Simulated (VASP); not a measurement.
# Sb8H (Pm-3m) in VASP: a series of runs

Runs on Sb8H. Level: PBE. Tasks: single point, relaxation of cell and atoms.

Everything below comes from runs of VASP 6.6.1. Logs are shortened: lines on timing, memory, paths and dates and some standing lists are left out, and cuts for length are marked.

### 1 The cell of the first run

Symmetry: Pm-3m, No. 221, cubic system. The conventional cell has a = 6.221 Å, b = 6.221 Å, c = 6.221 Å, α = 90.00°, β = 90.00°, γ = 90.00°. Within 3.6 Å of Sb (site symmetry 3m) lie 1 H at 2.70 Å and 6 Sb at 3.10 to 3.12 Å. Within 3.6 Å of H (site symmetry m-3m) lie 8 Sb at 2.70 Å.

### 2 Single point, PBE

INCAR

```
SYSTEM = Sb8H
  ALGO = Normal
  EDIFF = 1E-6
  ENCUT = 520
  GGA = PE
  ISIF = 2
  ISMEAR = 0
  LASPH = .True.
  LCHARG = .True.
  LELF = .True.
  LREAL = .False.
  LVHAR = .True.
  LWAVE = .False.
  NBANDS = 30
  NELM = 100
  PREC = Accurate
  SIGMA = 0.1
```

KPOINTS

```
k-points
0
Gamma
  6 6 6
  0 0 0
```

POSCAR

```
Sb8H
1.0
    6.2210341163      0.0000000000      0.0000000000
    0.0000000000      6.2210341163      0.0000000000
    0.0000000000      0.0000000000      6.2210341163
Sb H
8 1
Direct
   -0.0008761748     -0.0008761748     -0.0008761748
   -0.0008761748     -0.0008761748      0.5008761748
   -0.0008761748      0.5008761748     -0.0008761748
   -0.0008761748      0.5008761748      0.5008761748
    0.5008761748     -0.0008761748     -0.0008761748
    0.5008761748     -0.0008761748      0.5008761748
    0.5008761748      0.5008761748     -0.0008761748
    0.5008761748      0.5008761748      0.5008761748
    0.2500000000      0.2500000000      0.2500000000
```

Potentials or basis: VASP PAW PBE potentials, release 64 (Sb, H).

On the command line:

```bash
$ cat potpaw_PBE.64/Sb/POTCAR potpaw_PBE.64/H/POTCAR > POTCAR
$ mpirun -np 1 vasp_std > vasp.out
```

OUTCAR:

```text
SYSTEM = Sb8H
   EDIFF = 1E-6
   ENCUT = 520
   GGA = PE
   ISIF = 2
   ISMEAR = 0
   LASPH = .True.
   LREAL = .False.
   NELM = 100
   PREC = Accurate

 ion  position               nearest neighbor table
   1  0.999  0.999  0.999-   2 3.10   3 3.10   5 3.10   5 3.12   3 3.12   2 3.12
   2  0.999  0.999  0.501-   1 3.10   4 3.10   6 3.10   4 3.12   6 3.12   1 3.12
   3  0.999  0.501  0.999-   1 3.10   4 3.10   7 3.10   4 3.12   7 3.12   1 3.12
   4  0.999  0.501  0.501-   2 3.10   3 3.10   8 3.10   8 3.12   3 3.12   2 3.12
   5  0.501  0.999  0.999-   1 3.10   6 3.10   7 3.10   6 3.12   7 3.12   1 3.12
   6  0.501  0.999  0.501-   2 3.10   5 3.10   8 3.10   8 3.12   5 3.12   2 3.12
   7  0.501  0.501  0.999-   3 3.10   5 3.10   8 3.10   8 3.12   5 3.12   3 3.12
   8  0.501  0.501  0.501-   4 3.10   6 3.10   7 3.10   7 3.12   6 3.12   4 3.12
   9  0.250  0.250  0.250-

  LATTYP: Found a simple cubic cell.
 ALAT       =     6.2210341163

  Lattice vectors:

 A1 = (   6.2210341163,   0.0000000000,   0.0000000000)
 A2 = (   0.0000000000,   6.2210341163,   0.0000000000)
 A3 = (   0.0000000000,   0.0000000000,   6.2210341163)

Analysis of symmetry for initial positions (statically):
=====================================================================
 Subroutine PRICEL returns:
 Original cell was already a primitive cell.

 Routine SETGRP: Setting up the symmetry group for a
 simple cubic supercell.

 Subroutine GETGRP returns: Found 48 space group operations
 (whereof  6 operations were pure point group operations)
 out of a pool of 48 trial point group operations.

The static configuration has the point symmetry C_3v.
 The point group associated with its full space group is O_h .

Analysis of symmetry for dynamics (positions and initial velocities):
=====================================================================
 Subroutine PRICEL returns:
 Original cell was already a primitive cell.

 Routine SETGRP: Setting up the symmetry group for a
 simple cubic supercell.

 Subroutine GETGRP returns: Found 48 space group operations
 (whereof  6 operations were pure point group operations)
 out of a pool of 48 trial point group operations.

The dynamic configuration has the point symmetry C_3v.
 The point group associated with its full space group is O_h .

 Subroutine INISYM returns: Found 48 space group operations
 (whereof  6 operations are pure point group operations),
 and found     1 'primitive' translations

[... 112 lines left out ...]
   TEBEG  =    0.0;   TEEND  =   0.0 temperature during run
   PSTRESS=    0.0 pullay stress
   NELECT =      41.0000    total number of electrons
   NUPDOWN=      -1.0000    fix difference up-down
   EMIN   =  10.00;   EMAX   =-10.00  energy-range for DOS
   EFERMI =   0.00;   METHOD = LEGACY
   ISMEAR =     0;   SIGMA  =   0.10  broadening in eV -4-tet -1-fermi 0-gaus
   EFERMI_NEDOS =   21; number of points for ismear=-14 and -15
   IALGO  =     38    algorithm
   IMIX   =      4    mixing-type and parameters
     AMIX     =   0.40;   BMIX     =  1.00
     AMIX_MAG =   1.60;   BMIX_MAG =  1.00
  volume/ion in A,a.u.               =      26.75       180.53
  Fermi-wavevector in a.u.,A,eV,Ry     =   0.907417  1.714769 11.203111  0.823405
  Thomas-Fermi vector in A             =   2.031222
   LORBIT       =      0    0 simple, 1 ext, 2 COOP (PROOUT), +10 PAW based schemes
   GGA     = PE    functional components
   LHFCALC =     F    Hartree Fock is set to
   AEXX    =    0.0000 exact exchange contribution
   IVDW    =     0    specifies the selected vdW correction
   LEPSILON=     F    determine dielectric tensor
   LRPA    =     F    only Hartree local field effects (RPA)
 non-spin polarized calculation
 Gauss-broadening in eV      SIGMA  =   0.10
  energy-cutoff  :      520.00
  volume of cell :      240.76
 maximum number of plane-waves:      6515
 NGX is ok and might be reduce to    48
   NGX = 23   NGY = 23   NGZ = 23

 number of electron      40.9999997 magnetization

 Free energy of the ion-electron system (eV)
  ---------------------------------------------------
  ext. energy  EPLUGINS =         0.00000000
  ---------------------------------------------------
  free energy    TOTEN  =       -34.39000208 eV

  energy without entropy =      -34.36811000  energy(sigma->0) =      -34.37905604

 E-fermi :   7.1755     XC(G=0):  -9.6803

 val. band max:        7.1333308391   @ k =   0.5000   0.1667   0.1667
 cond. band min:       7.2327098699   @ k =   0.5000   0.5000   0.5000
 fundamental gap:      0.0993790308
 Fermi energy:         7.1755412271

 k-point     1 :       0.0000    0.0000    0.0000
  band No.  band energies     occupation
      1      -5.3227      2.00000
      2      -2.8774      2.00000
      3      -2.8774      2.00000
      4      -2.8774      2.00000
      5      -0.3376      2.00000
      6      -0.3376      2.00000
[... 649 lines left out ...]
     29       7.2859      0.11849
     30       7.3230      0.03709

------------------------ aborting loop because EDIFF is reached ----------------------------------------

  FORCE on cell =-STRESS in cart. coord.  units (eV):
  Direction    XX          YY          ZZ          XY          YZ          ZX
  --------------------------------------------------------------------------------------
  -------------------------------------------------------------------------------------
  Total       -0.0545451     -0.0545451     -0.0545451      0.0000000      0.0000000      0.0000000
  in kB       -0.3629766     -0.3629766     -0.3629766      0.0000000      0.0000000      0.0000000
  external PRESSURE =      -0.3629766 kB  Pullay stress =       0.0000000 kB

 VOLUME and BASIS-vectors are now :
 -----------------------------------------------------------------------------
  energy-cutoff  :      520.00
  volume of cell :      240.76
      direct lattice vectors                 reciprocal lattice vectors
     6.221034116  0.000000000  0.000000000     0.160744979  0.000000000  0.000000000
     0.000000000  6.221034116  0.000000000     0.000000000  0.160744979  0.000000000
     0.000000000  0.000000000  6.221034116     0.000000000  0.000000000  0.160744979

 POSITION                                       TOTAL-FORCE (eV/Angst)
 -----------------------------------------------------------------------------------
      6.21558      6.21558      6.21558         0.009472      0.009472      0.009472
      6.21558      6.21558      3.11597         0.009472      0.009472     -0.009472
      6.21558      3.11597      6.21558         0.009472     -0.009472      0.009472
      6.21558      3.11597      3.11597         0.009472     -0.009472     -0.009472
      3.11597      6.21558      6.21558        -0.009472      0.009472      0.009472
      3.11597      6.21558      3.11597        -0.009472      0.009472     -0.009472
      3.11597      3.11597      6.21558        -0.009472     -0.009472      0.009472
      3.11597      3.11597      3.11597        -0.009472     -0.009472     -0.009472
      1.55526      1.55526      1.55526         0.000000      0.000000     -0.000000
 -----------------------------------------------------------------------------------
    total drift:                               -0.000000     -0.000000     -0.000000

  FREE ENERGIE OF THE ION-ELECTRON SYSTEM (eV)
  ---------------------------------------------------
  free  energy   TOTEN  =       -34.3900020764 eV

  energy  without entropy=      -34.3681100013  energy(sigma->0) =      -34.37905604
```

OSZICAR:

```text
N       E                     dE             d eps       ncg     rms          rms(c)
DAV:   1     0.193703285038E+03    0.19370E+03   -0.13423E+04  1200   0.106E+03
DAV:   2    -0.181532775003E+02   -0.21186E+03   -0.20510E+03  1404   0.176E+02
DAV:   3    -0.343127087483E+02   -0.16159E+02   -0.15676E+02  1462   0.517E+01
DAV:   4    -0.346593046157E+02   -0.34660E+00   -0.34100E+00  1494   0.761E+00
DAV:   5    -0.346644671833E+02   -0.51626E-02   -0.51587E-02  1598   0.109E+00    0.600E+00
DAV:   6    -0.343676945083E+02    0.29677E+00   -0.10637E+00  1606   0.287E+00    0.325E+00
DAV:   7    -0.343854000657E+02   -0.17706E-01   -0.15696E-01  1338   0.120E+00    0.149E+00
DAV:   8    -0.343899550183E+02   -0.45550E-02   -0.15959E-02  1476   0.482E-01    0.172E-01
DAV:   9    -0.343899507441E+02    0.42742E-05   -0.60214E-03  1440   0.259E-01    0.884E-02
DAV:  10    -0.343900071955E+02   -0.56451E-04   -0.98347E-04  1502   0.115E-01    0.233E-02
DAV:  11    -0.343900096571E+02   -0.24617E-05   -0.96768E-05  1462   0.362E-02    0.204E-02
DAV:  12    -0.343900015449E+02    0.81123E-05   -0.27159E-05  1520   0.128E-02    0.709E-03
DAV:  13    -0.343900020509E+02   -0.50605E-06   -0.11014E-05  1374   0.876E-03    0.207E-03
DAV:  14    -0.343900020764E+02   -0.25458E-07   -0.22537E-06   890   0.193E-03
   1 F= -.34390002E+02 E0= -.34379056E+02  d E =-.218921E-01
```

It took 77 s on 1 thread of AMD EPYC 9R45 (Zen 5), shared host; peak memory 0.34 GiB.

What came out:

* Free energy: -34.3900 eV
* Pressure: 0.0 GPa
* Largest force: 0.016 eV/Å
* Band gap on the k mesh: zero (an odd number of electrons rules out a gap without spin polarisation)

Forces on the atoms (eV/Å):
```
Sb   0.009  0.009  0.009
Sb   0.009  0.009 -0.009
Sb   0.009 -0.009  0.009
Sb   0.009 -0.009 -0.009
Sb  -0.009  0.009  0.009
Sb  -0.009  0.009 -0.009
Sb  -0.009 -0.009  0.009
Sb  -0.009 -0.009 -0.009
H    0.000  0.000  0.000
```

Levels at points of the mesh, in eV from the Fermi level:
```tsv
k point	band 17	band 18	band 19	band 20	band 21	band 22	band 23	band 24
(0.00, 0.00, 0.00)	-3.60	-1.71	-1.71	-1.71	-0.96	2.11	2.11	3.10
(0.50, 0.00, 0.00)	-2.43	-2.12	0.06	0.06	0.10	0.10	0.21	2.25
(0.50, 0.50, 0.00)	-1.38	-1.07	-1.01	-1.01	0.46	0.51	0.51	0.59
(0.50, 0.50, 0.50)	-0.68	-0.67	-0.67	-0.67	-0.60	-0.60	-0.60	-0.57
```

Caveat: the highest band isn't always empty, so the run may have too few bands; spin-orbit coupling is left out, which moves the levels of the heavy elements; an odd number of electrons without spin polarisation forces a metal; a magnetic or distorted state may lie lower.

### 3 Relaxation of cell and atoms, PBE

This run uses another cell than the first one, of 26.91 Å³/atom.

INCAR

```
ALGO = Normal ; EDIFF = 1E-7
EDIFFG = -0.025 ; ENCUT = 600
GGA = PE ; IBRION = 2
ISIF = 3 ; ISMEAR = 0
LASPH = True ; LCHARG = False
LREAL = False ; LWAVE = False
NELM = 80 ; NSW = 90
PREC = Accurate ; SIGMA = 0.1
```

KPOINTS

```
k-points
0
Gamma
  6 6 6
```

POSCAR

```
Sb8H
1.0
    6.2334859272      0.0000000000      0.0000000000
    0.0000000000      6.2334859272      0.0000000000
    0.0000000000      0.0000000000      6.2334859272
Sb H
8 1
Direct
   -0.0011957599     -0.0011957599     -0.0011957599
   -0.0011957599     -0.0011957599      0.5011957599
   -0.0011957599      0.5011957599     -0.0011957599
   -0.0011957599      0.5011957599      0.5011957599
    0.5011957599     -0.0011957599     -0.0011957599
    0.5011957599     -0.0011957599      0.5011957599
    0.5011957599      0.5011957599     -0.0011957599
    0.5011957599      0.5011957599      0.5011957599
    0.2500000000      0.2500000000      0.2500000000
```

Potentials or basis: VASP PAW PBE potentials, release 64 (Sb, H).

On the command line:

```bash
$ cat potpaw_PBE.64/Sb/POTCAR potpaw_PBE.64/H/POTCAR > POTCAR
$ mpirun -np 1 vasp_std > vasp.out
```

Wall time 3.1 min (1 thread of AMD EPYC 9R45 (Zen 5), shared host); peak memory 0.4 GiB.

It converged, with:

* Free energy: -34.3901 eV
* Relaxed volume: 26.72 Å³/atom
* Relaxed cell: a = 6.219 Å, b = 6.219 Å, c = 6.219 Å, α = 90.00°, β = 90.00°, γ = 90.00°
* Space group after relaxing (to 0.1 Å): Pm-3m (No. 221)
* Energy gained by relaxing: 0.3 meV/atom
* Ionic steps: 4
* Pressure after relaxing: 0.0 GPa
* Largest force after relaxing: 0.022 eV/Å

Forces in eV/Å, atoms in the order of the input:
```
Sb   0.013  0.013  0.013
Sb   0.013  0.013 -0.013
Sb   0.013 -0.013  0.013
Sb   0.013 -0.013 -0.013
Sb  -0.013  0.013  0.013
Sb  -0.013  0.013 -0.013
Sb  -0.013 -0.013  0.013
Sb  -0.013 -0.013 -0.013
H    0.000  0.000  0.000
```

Step by step:
```
step  energy change (eV)  largest force (eV/Å)  pressure (GPa)  volume (Å³)
   1              0.0000                0.0297           -0.36       242.21
   2             -0.0020                0.0277            0.12       240.12
   3             -0.0021                0.0282            0.03       240.51
   4             -0.0024                0.0224            0.02       240.51
```

Final structure:
```yaml
crystal:
  lattice:
    - [6.21888, 0.00000, 0.00000]
    - [0.00000, 6.21888, 0.00000]
    - [0.00000, 0.00000, 6.21888]
  atoms:
    - { symbol: Sb, position: [0.99904, 0.99904, 0.99904] }
    - { symbol: Sb, position: [0.99904, 0.99904, 0.50096] }
    - { symbol: Sb, position: [0.99904, 0.50096, 0.99904] }
    - { symbol: Sb, position: [0.99904, 0.50096, 0.50096] }
    - { symbol: Sb, position: [0.50096, 0.99904, 0.99904] }
    - { symbol: Sb, position: [0.50096, 0.99904, 0.50096] }
    - { symbol: Sb, position: [0.50096, 0.50096, 0.99904] }
    - { symbol: Sb, position: [0.50096, 0.50096, 0.50096] }
    - { symbol: H, position: [0.25000, 0.25000, 0.25000] }
```

Levels at points of the mesh, in eV from the Fermi level:
```tsv
k point	band 18	band 19	band 20	band 21	band 22	band 23
(0.00, 0.00, 0.00)	-1.72	-1.72	-1.72	-0.97	2.11	2.11
(0.50, 0.00, 0.00)	-2.12	0.05	0.05	0.10	0.10	0.21
(0.50, 0.50, 0.00)	-1.08	-1.02	-1.02	0.46	0.51	0.51
(0.50, 0.50, 0.50)	-0.67	-0.67	-0.67	-0.60	-0.60	-0.60
```

Caveat: the highest band isn't always empty, so the run may have too few bands; spin-orbit coupling is left out, which moves the levels of the heavy elements.

The gap in the log of VASP goes by the Fermi energy; the results here count the filled bands.

A second look at the settings:

There is a warning in the output of one of the VASP runs behind these results (Sb8H, PBE, 6×6×6 mesh):

```
Your highest band is occupied at some k-points! Unless you are
performing a calculation for an insulator or semiconductor, without
unoccupied bands, you have included TOO FEW BANDS!! Please increase
the parameter NBANDS in file INCAR to ensure that the highest band
is unoccupied at all k-points. It is always recommended to include
a few unoccupied bands to accelerate the convergence of
molecular-dynamics runs (even for insulators or semiconductors),
since the presence of unoccupied bands improves wavefunction
prediction and helps to suppress 'band-crossings'.
```

With 25 bands the highest one wasn't always empty. A run without an empty band can't tell whether further states should be occupied, and if they should, its results are off.

The run was repeated with this line in the INCAR, and nothing else changed:

```
NBANDS = 35
```

The warning no longer appears.

|  | first run | second run |
| --- | --- | --- |
| energy per atom, σ → 0 (eV) | -3.8199 | -3.8199 |
| relaxed volume per atom (Å³) | 26.72 | 26.73 |
| relaxed length of the first cell vector (Å) | 6.219 | 6.219 |

Here the values hardly move, which could only be known by checking.

Both runs used VASP 6.6.1, the later one in a build with local bug fixes. The second took 8.4 min on one core of an Intel Xeon Platinum 8375C, on a shared host.
